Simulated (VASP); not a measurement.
Crystal: LiV.

```
Li V
1.0
     3.41084    0.00000    0.00000
    -1.70542    2.95388    0.00000
     0.00000    0.00000    5.46235
Li V
2 2
Cartesian
  0.0000 1.9693 0.0000
  1.7054 0.9846 2.7312
  0.0000 1.9693 2.0872
  1.7054 0.9846 4.8183
```

```yaml
Program: VASP 6.6.1
Task: relaxation of cell and atoms
Functional: PBE
Potentials_or_basis: VASP PAW PBE potentials, release 64 (Li_sv, V_sv)
Cutoff: 600 eV
k_mesh: 6 × 6 × 4
Occupations: gaussian, width 0.1 eV
Spin: collinear spin, ferromagnetic start
Starting_moments: "[0.17, 0.17, 1.87, 1.87] μB"
```

At the start: pressure 18.1 GPa; volume 13.76 Å³/atom.

**Question.** Where does the relaxation end?

**Answer.** Over 24 steps the energy falls by 687.7 meV/atom and the volume is 20.84 Å³/atom (+51.5 %); space group P6_3mc (No. 186, to 0.1 Å) before, P6_3/mmc (No. 194, to 0.1 Å); moment 8.06 μB per cell.

The path:
```
step  energy change (eV)  largest force (eV/Å)  pressure (GPa)  volume (Å³)
   1              0.0000                0.0937           18.09        55.03
   2             -1.1264                0.2815            8.87        68.35
   3             -1.5401                0.4256           -2.45        99.24
   4             -1.6305                0.4116           -0.27        89.56
   5             -1.6315                0.4085            0.04        88.51
   6             -1.6753                0.3514           -0.20        89.17
   7             -1.8112                0.2509           -0.94        91.12
   8             -2.1059                0.1697           -2.38        94.98
   9             -2.1896                0.6307           -3.92       102.47
  10             -2.2889                0.0376           -3.32        98.01
  11             -2.3204                0.2422           -3.84       100.54
  12             -2.3286                0.1036           -3.67        99.51
  13             -2.3445                0.1330           -3.68        99.44
  14             -2.3793                0.2365           -3.68        99.22
  15             -2.3792                0.5316           -3.52        98.71
  16             -2.3928                0.3474           -3.63        99.01
  17             -2.4156                0.3430           -3.53        98.35
  18             -2.4803                0.3272           -3.21        96.38
  19             -2.5922                0.2841           -2.44        92.52
  20             -2.7271                0.1396           -0.37        85.09
  21             -2.7392                0.0344            0.90        81.74
  22             -2.7399                0.0586            0.62        82.42
  23             -2.7465                0.0454            0.45        82.79
  24             -2.7510                0.0225            0.21        83.37
```

Final structure:
```cif
data_structure
_symmetry_space_group_name_H-M 'P 1'
_symmetry_Int_Tables_number 1
_cell_length_a 4.3150
_cell_length_b 4.3150
_cell_length_c 5.1704
_cell_angle_alpha 90.000
_cell_angle_beta 90.000
_cell_angle_gamma 120.000
_cell_volume 83.37
loop_
_atom_site_label
_atom_site_type_symbol
_atom_site_fract_x
_atom_site_fract_y
_atom_site_fract_z
_atom_site_occupancy
Li1 Li 0.33333 0.66667 0.94049 1
Li2 Li 0.66667 0.33333 0.44049 1
V1 V 0.33333 0.66667 0.44161 1
V2 V 0.66667 0.33333 0.94161 1
```

Caveat: the cutoff is under 1.25 times the usual one of these potentials, so pressure, stress and relaxed cells hold a basis-set (Pulay) error; the volume moved by over 15 % at a fixed basis, so the end points are rough; the highest band isn't always empty, so the run may have too few bands.

Timing: the PBE cell relaxation behind this (4 atoms in its input) needed 13 min on one MPI rank of AMD EPYC 9R45 (Zen 5). Launch command: `mpirun -np 1 vasp_std > vasp.out`. The host was shared with other jobs, which can slow a run.

A closer look at the VASP input:

The output of the VASP run above holds a warning:

```
Your highest band is occupied at some k-points! Unless you are
performing a calculation for an insulator or semiconductor, without
unoccupied bands, you have included TOO FEW BANDS!! Please increase
the parameter NBANDS in file INCAR to ensure that the highest band
is unoccupied at all k-points. It is always recommended to include
a few unoccupied bands to accelerate the convergence of
molecular-dynamics runs (even for insulators or semiconductors),
since the presence of unoccupied bands improves wavefunction
prediction and helps to suppress 'band-crossings'.
```

With 22 bands the highest one wasn't always empty. A run without an empty band can't tell whether further states should be occupied, and if they should, its results are off.

So the calculation was run again with this line in the INCAR, all else as before:

```
NBANDS = 31
```

The warning no longer appears.

|  | first run | second run |
| --- | --- | --- |
| relaxed volume per atom (Å³) | 20.84 | 20.92 |
| relaxed length of the first cell vector (Å) | 4.315 | 4.321 |
| relaxed length of the third cell vector (Å) | 5.170 | 5.174 |
| size of the cell's net moment (μB) | 8.06 | 8.07 |

Here the values hardly move, which could only be known by checking.

Both runs used VASP 6.6.1, the later one in a build with local bug fixes. The second took 24 min on one core of an Intel Xeon Platinum 8259CL, on a shared host.
